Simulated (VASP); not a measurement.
# Si (Imma) in VASP: G0W0 quasiparticle levels with PBEsol

Aim: the G0W0 quasiparticle levels of Si with PBEsol.

All numbers are computed with VASP 6.6.1; they aren't measurements. Logs are shortened: lines on timing, memory, paths and dates and some standing lists are left out, and cuts for length are marked.

## Step 1: The cell of the first run

Symmetry: Imma, No. 74, orthorhombic system. The conventional cell has a = 3.804 Å, b = 3.864 Å, c = 5.379 Å, α = 90.00°, β = 90.00°, γ = 90.00°. Si (site symmetry mm2) has 4 Si at 2.34 to 2.35 Å within 3.1 Å.

## Step 2: G0W0 quasiparticle levels, PBEsol

Contents of POSCAR:

```
Si
1.0
    0.0212946715      2.7108588908      2.6895642193
    2.7108588908      0.0212946715      2.6895642193
    2.7321535623      2.7321535623      0.0000000000
Si
2
Direct
    0.0011229877      0.0011229877     -0.0011229877
    0.2488770123      0.2488770123      0.2511229877
```

Contents of INCAR.step1:

```
PREC = Accurate
ENCUT = 500
EDIFF = 1E-8
ISMEAR = 0
SIGMA = 0.01
LREAL = False
LASPH = True
NELM = 60
ALGO = Normal
LWAVE = True
LCHARG = False
GGA = PS
```

Contents of INCAR.step2:

```
PREC = Accurate
ENCUT = 500
EDIFF = 1E-8
ISMEAR = 0
SIGMA = 0.01
LREAL = False
LASPH = True
NELM = 1
ALGO = Exact
LWAVE = True
LCHARG = False
GGA = PS
NBANDS = 220
LOPTICS = True
ISTART = 1
```

Contents of INCAR.step3:

```
PREC = Accurate
ENCUT = 500
EDIFF = 1E-8
ISMEAR = 0
SIGMA = 0.01
LREAL = False
LASPH = True
ALGO = EVGW0
LWAVE = False
LCHARG = False
GGA = PS
NELMGW = 1
NBANDS = 220
ENCUTGW = 180.0
NOMEGA = 96
PRECFOCK = Fast
ISTART = 1
NBANDSGW = 12
OMEGAMAX = 20
```

Contents of KPOINTS:

```
regular mesh
0
Gamma
  4 4 4
```

Potentials or basis: VASP PAW PBE potentials, release 64 (Si_GW).

The run is started by

```
> cat potpaw_PBE.64/Si_GW/POTCAR > POTCAR
> cp INCAR.step1 INCAR
> mpirun -np 1 vasp_std > vasp.out
> cp INCAR.step2 INCAR
> mpirun -np 1 vasp_std > vasp.out
> cp INCAR.step3 INCAR
> mpirun -np 1 vasp_std > vasp.out
```

OUTCAR:

```text
PREC = Accurate
   ENCUT = 500
   EDIFF = 1E-8
   ISMEAR = 0
   LREAL = False
   LASPH = True
   GGA = PS
   NELMGW = 1
   ENCUTGW = 180.0
   PRECFOCK = Fast
   ISTART = 1

 ion  position               nearest neighbor table
   1  0.001  0.001  0.999-   2 2.34   2 2.34   2 2.35   2 2.35
   2  0.249  0.249  0.251-   1 2.34   1 2.34   1 2.35   1 2.35

  LATTYP: Found a body centered orthorhombic cell.
 ALAT       =     3.8036181958
 B/A-ratio  =     1.0158350348
 C/A-ratio  =     1.4142135624

  Lattice vectors:

 A1 = (   2.7108588908,   0.0212946715,  -2.6895642193)
 A2 = (  -2.7108588908,  -0.0212946715,  -2.6895642193)
 A3 = (   0.0212946715,   2.7108588908,   2.6895642193)

Analysis of symmetry for initial positions (statically):
=====================================================================
 Subroutine PRICEL returns:
 Original cell was already a primitive cell.

 Routine SETGRP: Setting up the symmetry group for a
 body centered orthorhombic supercell.

 Subroutine GETGRP returns: Found  8 space group operations
 (whereof  4 operations were pure point group operations)
 out of a pool of  8 trial point group operations.

The static configuration has the point symmetry C_2v.
 The point group associated with its full space group is D_2h.

Analysis of symmetry for dynamics (positions and initial velocities):
=====================================================================
 Subroutine PRICEL returns:
 Original cell was already a primitive cell.

 Routine SETGRP: Setting up the symmetry group for a
 body centered orthorhombic supercell.

 Subroutine GETGRP returns: Found  8 space group operations
 (whereof  4 operations were pure point group operations)
 out of a pool of  8 trial point group operations.

The dynamic configuration has the point symmetry C_2v.
 The point group associated with its full space group is D_2h.

 Subroutine INISYM returns: Found  8 space group operations
 (whereof  4 operations are pure point group operations),
 and found     1 'primitive' translations

----------------------------------------------------------------------------------------

                                     Primitive cell

  volume of cell :      39.5275

  direct lattice vectors                    reciprocal lattice vectors
     0.021294672  2.710858891  2.689564219    -0.185903722  0.185903722  0.185903722
     2.710858891  0.021294672  2.689564219     0.185903722 -0.185903722  0.185903722
     2.732153562  2.732153562  0.000000000     0.183005819  0.183005819 -0.185903722

  length of vectors
     3.818764863  3.818764863  3.863848622     0.321994693  0.321994693  0.318657267

  position of ions in fractional coordinates (direct lattice)
     0.001122988  0.001122988  0.998877012
     0.248877012  0.248877012  0.251122988

  ion indices of the primitive-cell ions
   primitive index   ion index
                 1           1
                 2           2

----------------------------------------------------------------------------------------

 KPOINTS: regular mesh

Automatic generation of k-mesh.
 Grid dimensions read from file:
 generate k-points for:    4    4    4

 Generating k-lattice:

  Cartesian coordinates                     Fractional coordinates (reciprocal lattice)
    -0.046475931  0.046475931  0.046475931     0.250000000  0.000000000  0.000000000
     0.046475931 -0.046475931  0.046475931     0.000000000  0.250000000  0.000000000
     0.045751455  0.045751455 -0.046475931    -0.000000000 -0.000000000  0.250000000

  Length of vectors
     0.080498673  0.080498673  0.079664317

  Shift w.r.t. Gamma in fractional coordinates (k-lattice)
     0.000000000  0.000000000  0.000000000

 Subroutine IBZKPT returns following result:
 ===========================================

 Found     18 irreducible k-points:

 Following reciprocal coordinates:
            Coordinates               Weight
  0.000000  0.000000  0.000000      1.000000
  0.250000  0.000000  0.000000      4.000000
  0.500000  0.000000  0.000000      2.000000
  0.250000  0.250000  0.000000      2.000000
  0.500000  0.250000  0.000000      4.000000
 -0.250000  0.250000  0.000000      2.000000
[... 10 lines left out ...]
  0.250000  0.250000  0.500000      2.000000
 -0.250000  0.250000  0.500000      2.000000
   k-points           NKPTS =     18   k-points in BZ     NKDIM =     64   number of bands    NBANDS=    220
   number of dos      NEDOS =    301   number of ions     NIONS =      2
   total plane-waves  NPLWV =  21952
   dimension x,y,z NGX =    28 NGY =   28 NGZ =   28
   dimension x,y,z NGXF=    56 NGYF=   56 NGZF=   56
   ions per type =               2
   NGX,Y,Z   is equivalent  to a cutoff of  12.19, 12.19, 12.05 a.u.
   NGXF,Y,Z  is equivalent  to a cutoff of  24.38, 24.38, 24.09 a.u.
 SYSTEM =  unknown system
   PREC   = accura    normal or accurate (medium, high low for compatibility)
   ISTART =      1    job   : 0-new  1-cont  2-samecut
   ICHARG =      0    charge: 1-file 2-atom 10-const
   ISPIN  =      1    spin polarized calculation?
   LNONCOLLINEAR =      F non collinear calculations
   LSORBIT =      F    spin-orbit coupling
   LASPH  =      T    aspherical Exc in radial PAW
   ENCUT  =  500.0 eV  36.75 Ry    6.06 a.u.   6.96  6.96  7.04*2*pi/ulx,y,z
   NELM   =     60;   NELMIN=  2; NELMDL=  0     # of ELM steps
   EDIFF  = 0.1E-07   stopping-criterion for ELM
   LREAL  =      F    real-space projection
   EDIFFG = 0.1E-06   stopping-criterion for IOM
   NSW    =      0    number of steps for IOM
   IBRION =     -1    ionic relax: 0-MD 1-quasi-New 2-CG
   NFREE  =      0    steps in history (QN), initial steepest desc. (CG)
   ISIF   =      0    stress and relaxation
   ISYM   =      3    0-nonsym 1-usesym 2-fastsym
   POTIM  = 0.5000    time-step for ionic-motion
   TEBEG  =    0.0;   TEEND  =   0.0 temperature during run
   PSTRESS=    0.0 pullay stress
   NELECT =       8.0000    total number of electrons
   NUPDOWN=      -1.0000    fix difference up-down
   EMIN   =  10.00;   EMAX   =-10.00  energy-range for DOS
   EFERMI =   0.00;   METHOD = LEGACY
   ISMEAR =     0;   SIGMA  =   0.01  broadening in eV -4-tet -1-fermi 0-gaus
   EFERMI_NEDOS =   21; number of points for ismear=-14 and -15
   IALGO  =     38    algorithm
   IMIX   =      4    mixing-type and parameters
     AMIX     =   0.40;   BMIX     =  1.00
     AMIX_MAG =   1.60;   BMIX_MAG =  1.00
  volume/ion in A,a.u.               =      19.76       133.37
  Fermi-wavevector in a.u.,A,eV,Ry     =   0.961181  1.816369 12.570000  0.923869
  Thomas-Fermi vector in A             =   2.090530
   LORBIT       =      0    0 simple, 1 ext, 2 COOP (PROOUT), +10 PAW based schemes
   GGA     = PS    functional components
   LHFCALC =     T    Hartree Fock is set to
   PRECFOCK=fast      Normal, Fast or Accurate (Low or Medium for compatibility)
   ENCUT4O =  -1.0   cutoff for four orbital integrals eV
   NKREDX  =     1    reduce k-point grid by
   NKREDY  =     1    reduce k-point grid by
   NKREDZ  =     1    reduce k-point grid by
   AEXX    =    1.0000 exact exchange contribution
   HFSCREEN=    0.0000 screening length (either q_TF or 0.3 A-1)
   HFSCREENC=   0.0000 screening length for correlation (either q_TF or 0.3 A-1)
   ENCUTFOCK=  -1.0 apply spherical cutoff to Coloumb kernel
   IVDW    =     0    specifies the selected vdW correction
   LEPSILON=     F    determine dielectric tensor
   LRPA    =     F    only Hartree local field effects (RPA)
   LRPAFORCE           =     F    calculate RPA forces
   ENCUTGW             = 180.0    cutoff for response function in eV
   ENCUTGWSOFT         = 144.0    soft cutoff for Coulomb kernel in GW response function in eV
   ENCUTLF             =  -1.0    cutoff for local field effects
   NELMGW              =     1    number of iterations in solving QP/BSE equation
   NELMHF              =     1    number of iterations in the inner HF iteration
   NKREDLFX            =     1    NKREDLFY  =   1   NKREDLFZ  =   1
 non-spin polarized calculation
 Gauss-broadening in eV      SIGMA  =   0.01
  energy-cutoff  :      500.00
  volume of cell :       39.53
 maximum number of plane-waves:      1015
  NGX = 16; NGY = 16; NGZ = 16
   NGX = 13   NGY = 13   NGZ = 15
 maximum number of plane-waves:       224

 QP shifts <psi_nk| G(iteration)W_0 |psi_nk>: iteration 1
 for sc-GW calculations column KS-energies equals QP-energies in previous step
 and V_xc(KS)=  KS-energies - (<T + V_ion + V_H > + <T+V_H+V_ion>^1  + <V_x>^1)

 k-point   1 :       0.0000    0.0000    0.0000
  band No.  KS-energies  QP-energies   sigma(KS)   V_xc(KS)     V^pw_x(r,r')   Z            occupation Imag(sigma)

      1      -6.4966      -6.9568     -11.1607     -10.4978     -17.5225       0.6942       2.0000       1.1705
      2       5.5008       4.9231     -12.1752     -11.4140     -13.0157       0.7590       2.0000       0.0144
      3       5.6294       5.0529     -12.1866     -11.4258     -13.0062       0.7578       2.0000       0.0149
      4       5.6547       5.0760     -12.2295     -11.4670     -13.0503       0.7590       2.0000       0.0155
      5       8.0224       8.1278     -10.0405     -10.1792      -5.6255       0.7599       0.0000      -0.0727
      6       8.0562       8.1628     -10.0714     -10.2118      -5.6345       0.7588       0.0000      -0.0739
      7       8.1983       8.3038     -10.0628     -10.2020      -5.5934       0.7581       0.0000      -0.0739
      8       9.0840       9.2777     -10.8072     -11.0669      -5.7611       0.7456       0.0000      -0.1004
      9      13.1994      13.3534      -9.8953     -10.0992      -4.2374       0.7550       0.0000      -0.2093
     10      13.3406      13.4935      -9.9038     -10.1075      -4.2109       0.7511       0.0000      -0.2180
     11      13.3440      13.2760      -8.1995      -8.1118      -2.6627       0.7758       0.0000      -0.2843
     12      16.6248      16.5314      -8.6863      -8.5623      -2.2766       0.7525       0.0000      -0.5880

 k-point   2 :       0.2500    0.0000    0.0000
  band No.  KS-energies  QP-energies   sigma(KS)   V_xc(KS)     V^pw_x(r,r')   Z            occupation Imag(sigma)

      1      -5.6732      -6.1233     -11.2658     -10.5739     -17.2528       0.6505       2.0000       0.9998
      2       1.6633       1.1180     -11.5251     -10.7710     -13.8009       0.7231       2.0000       0.0829
      3       4.7126       4.1435     -11.9379     -11.1837     -12.9825       0.7544       2.0000       0.0143
      4       4.8418       4.2724     -11.9590     -11.2055     -12.9880       0.7557       2.0000       0.0132
      5       7.5113       7.6062     -10.1255     -10.2504      -5.7320       0.7601       0.0000      -0.0709
      6       8.9745       9.0797     -10.0698     -10.2096      -5.3741       0.7530       0.0000      -0.0896
      7       9.0897       9.1938     -10.0869     -10.2252      -5.3434       0.7524       0.0000      -0.0941
      8      12.5411      12.6219     -10.3660     -10.4755      -4.6187       0.7380       0.0000      -0.2168
      9      12.6232      12.7142      -9.6112      -9.7324      -4.0451       0.7503       0.0000      -0.2186
     10      12.7890      12.8793      -9.7332      -9.8546      -4.1121       0.7439       0.0000      -0.2244
     11      14.3798      14.3039      -8.3458      -8.2447      -2.4999       0.7500       0.0000      -0.3436
     12      17.4364      17.4041      -9.1387      -9.0945      -2.7046       0.7317       0.0000      -0.5298
[... 228 lines left out ...]
      1      -4.4598      -4.9497     -11.4499     -10.7245     -16.8738       0.6752       2.0000       0.8086
      2       0.0811      -0.4553     -11.6952     -10.9421     -14.8647       0.7122       2.0000       0.1952
      3       1.7392       1.1946     -10.9140     -10.1710     -12.9640       0.7330       2.0000       0.0656
      4       4.2707       3.6844     -11.8716     -11.0932     -13.1114       0.7532       2.0000       0.0188
      5       7.9858       8.0811      -9.5933      -9.7180      -5.0937       0.7638       0.0000      -0.0776
      6      10.3986      10.5149     -10.1278     -10.2847      -4.8206       0.7416       0.0000      -0.1423
      7      10.7826      10.8025     -10.3651     -10.3917      -5.3495       0.7486       0.0000      -0.1275
      8      11.8382      11.9297      -9.9970     -10.1209      -4.3121       0.7381       0.0000      -0.1995
      9      12.0225      12.0860      -9.5808      -9.6654      -4.2547       0.7499       0.0000      -0.1843
     10      14.8907      14.9307     -10.1324     -10.1869      -3.5918       0.7324       0.0000      -0.4324
     11      18.1808      18.1710      -9.5130      -9.4994      -2.8673       0.7278       0.0000      -0.5975
     12      18.5560      18.6162     -10.3701     -10.4501      -3.3173       0.7521       0.0000      -0.7480

 k-point  18 :      -0.2500    0.2500    0.5000
  band No.  KS-energies  QP-energies   sigma(KS)   V_xc(KS)     V^pw_x(r,r')   Z            occupation Imag(sigma)

      1      -2.1176      -2.6096     -11.7348     -11.0193     -16.0958       0.6877       2.0000       0.4454
      2      -2.1176      -2.6096     -11.7348     -11.0193     -16.0958       0.6877       2.0000       0.4454
      3       1.6122       1.0624     -10.8331     -10.0821     -12.9270       0.7321       2.0000       0.0684
      4       1.6122       1.0624     -10.8331     -10.0821     -12.9270       0.7321       2.0000       0.0684
      5       9.8147       9.8266      -9.7514      -9.7672      -4.9561       0.7537       0.0000      -0.1017
      6       9.8147       9.8266      -9.7514      -9.7672      -4.9561       0.7537       0.0000      -0.1017
      7      10.6416      10.7626     -10.0549     -10.2177      -4.6789       0.7430       0.0000      -0.1509
      8      10.6416      10.7626     -10.0549     -10.2177      -4.6789       0.7430       0.0000      -0.1509
      9      16.0750      16.1331     -10.7034     -10.7833      -3.8947       0.7269       0.0000      -0.5314
     10      16.0750      16.1331     -10.7034     -10.7833      -3.8947       0.7269       0.0000      -0.5314
     11      18.5941      18.6672     -10.4432     -10.5427      -3.3990       0.7352       0.0000      -0.7215
     12      18.5941      18.6672     -10.4432     -10.5427      -3.3990       0.7352       0.0000      -0.7215
```

Wall time 3.1 min (1 thread of Intel Xeon 6975P-C (Granite Rapids), shared host); peak memory 0.56 GiB.

What came out:

- Quasiparticle gap: 0.94 eV
- Least direct quasiparticle gap: 3.05 eV
- Band gap of the starting levels on the mesh: 0.32 eV
- Least direct gap of the starting levels on the mesh: 2.37 eV

Caveat: the k points lie up to 0.51 Å⁻¹ apart; screening cutoff and mesh are small and nothing is extrapolated, so the quasiparticle values aren't converged.

Follow-up:

There is a warning in the output of the VASP run above:

```
Automatic setting of frequency mesh for GW failed. Frequency mesh
properly not suitable for determining QP energies. Consider
increasing number of kpoints.
```

The frequency grid, with NOMEGA = 96 and OMEGAMAX = 20, is too coarse for a Kohn–Sham gap of 0.32 eV. The warning speaks of k-points, but it appears when OMEGAMAX/NOMEGA is more than about half the Kohn–Sham gap, and a denser frequency grid ends it on the same k mesh.

So the calculation was run again with this line in the INCAR, and nothing else changed:

```
NOMEGA = 192
```

The warning no longer appears. A third run, with NOMEGA = 288, tests whether that is enough.

|  | first run | second run | third run |
| --- | --- | --- | --- |
| quasiparticle gap (eV) | 0.94 | 0.93 | 0.93 |
| least direct quasiparticle gap (eV) | 3.05 | 3.04 | 3.05 |

Here the coarse grid did little harm: the three values of the gap lie within 0.01 eV, and those of the direct gap within 0.01 eV. That could only be known by checking. The k mesh, the bands and the response cutoff are unchanged, so this says nothing about their convergence.

All runs used VASP 6.6.1, the later ones in a build with local bug fixes that don't change this comparison. The second took 5.9 min on one core of an Intel Xeon Platinum 8375C, on a shared host.
